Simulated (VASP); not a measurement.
# AgCl: GW band gap, scheme by scheme

AgCl, Cmcm (no. 63), 4 atoms in the cell. PBE, GW; PAW potentials Ag_GW, Cl_GW (PBE set).

| GW scheme | Iterations | Frequency points | Quasiparticle gap on the mesh (eV) | Gap of the starting point on the mesh (eV) | Quasiparticle gap at the zone centre (eV) | Starting gap at the zone centre (eV) | Correction of the gap between the band edges on the mesh (eV) | Time (s) |
|---|---|---|---|---|---|---|---|---|
| evGW0 low-scaling | 4 | 12 | 1.65 | 0.40 | 3.25 | 1.92 | 1.24 | 1482 |
| evGW0 | 4 | 48 | 1.83 | 0.40 | 3.30 | 1.92 | 1.43 | 322 |
| QSGW0 | 4 | 48 | 1.84 | 0.40 | 3.39 | 1.92 | 1.44 | 635 |
| COHSEX | 6 | 1 | 2.74 | 0.40 | 4.53 | 1.92 | 2.33 | 829 |

Limits: the mesh is coarse: neither the gap nor the screening is converged.

## Input of the first row

INCAR.step1:
```
SYSTEM = AgCl
PREC = Accurate
ENCUT = 300
ISMEAR = 0
SIGMA = 0.05
LASPH = .True.
LREAL = .False.
GGA = PE
ALGO = Normal
EDIFF = 1E-8
NELM = 150
LWAVE = .True.
LCHARG = .False.
```

INCAR.step2, as INCAR.step1 but for:
```
- ALGO = Normal
- NELM = 150
+ ALGO = Exact
+ NELM = 1
+ ISTART = 1
+ NBANDS = 200
+ LOPTICS = .True.
```

INCAR.step3:
```
SYSTEM = AgCl
PREC = Accurate
ENCUT = 300
ISMEAR = 0
SIGMA = 0.05
LASPH = .True.
LREAL = .False.
GGA = PE
ALGO = EVGW0R
NBANDS = 200
NBANDSGW = 28
ENCUTGW = 100
NOMEGA = 12
PRECFOCK = Fast
ISTART = 1
LWAVE = .False.
LCHARG = .False.
NELMGW = 4
MAXMEM = 1800
LFOCKSTD = .True.
```

KPOINTS:
```
k-points
0
Gamma
  2 2 2
```

POSCAR:
```
AgCl
1.0
    1.8709097030     -5.5565952358      0.0000000000
    1.8709097030      5.5565952358      0.0000000000
    0.0000000000      0.0000000000      3.9240373500
Ag Cl
2 2
Direct
    0.6034446000      0.3965554000      0.2500000000
    0.3965554000      0.6034446000      0.7500000000
    0.1345512700      0.8654487300      0.7500000000
    0.8654487300      0.1345512700      0.2500000000
```

Commands (each step's output is kept before the next begins):
```
cat potpaw_PBE.64/Ag_GW/POTCAR potpaw_PBE.64/Cl_GW/POTCAR > POTCAR
cp INCAR.step1 INCAR
mpirun -np 4 vasp_std > vasp.out
cp INCAR.step2 INCAR
mpirun -np 4 vasp_std > vasp.out
cp INCAR.step3 INCAR
mpirun -np 4 vasp_std > vasp.out
```

Changes of the last row against the first:
```
(step 3)
- ALGO = EVGW0R
- NOMEGA = 12
- NELMGW = 4
- MAXMEM = 1800
- LFOCKSTD = True
+ ALGO = QPGW
+ NOMEGA = 1
+ NELMGW = 6
+ LOPTICS = True
+ LPEAD = True
```

VASP 6.6.1 took 1482 s on 4 cores (AMD EPYC 7R43 (Zen 3)), a shared host.

Refining the calculation:

The output of one of the VASP runs behind these results (AgCl, GW on PBE, 2×2×2 mesh) holds a warning:

```
Automatic setting of frequency mesh for GW failed. Frequency mesh
properly not suitable for determining QP energies. Consider
increasing number of kpoints.
```

The frequency grid, with NOMEGA = 48 and OMEGAMAX left to VASP, is too coarse for a Kohn–Sham gap of 0.40 eV. The warning speaks of k-points, but it appears when OMEGAMAX/NOMEGA is more than about half the Kohn–Sham gap, and a denser frequency grid ends it on the same k mesh.

So the calculation was run again with these lines in the INCAR, all else as before:

```
NOMEGA = 176
OMEGAMAX = 30
```

The warning no longer appears. A third run, with NOMEGA = 272, tests whether that is enough.

|  | first run | second run | third run |
| --- | --- | --- | --- |
| quasiparticle gap (eV) | 1.84 | 1.80 | 1.78 |
| least direct quasiparticle gap (eV) | 3.39 | 3.37 | 3.35 |

The gap is not yet settled: the two finer grids differ by 0.02 eV. VASP's default broadening (CSHIFT) shrinks with the grid's spacing, so finer grids also sharpen the poles, and the three values, 1.78 to 1.84 eV, show the uncertainty from this source. The k mesh, the bands and the response cutoff are unchanged, so this says nothing about their convergence.

All runs used VASP 6.6.1, the later ones in a build with local bug fixes that don't change this comparison. The second took 10 min on one core of an Intel Xeon 6975P-C, on a shared host.
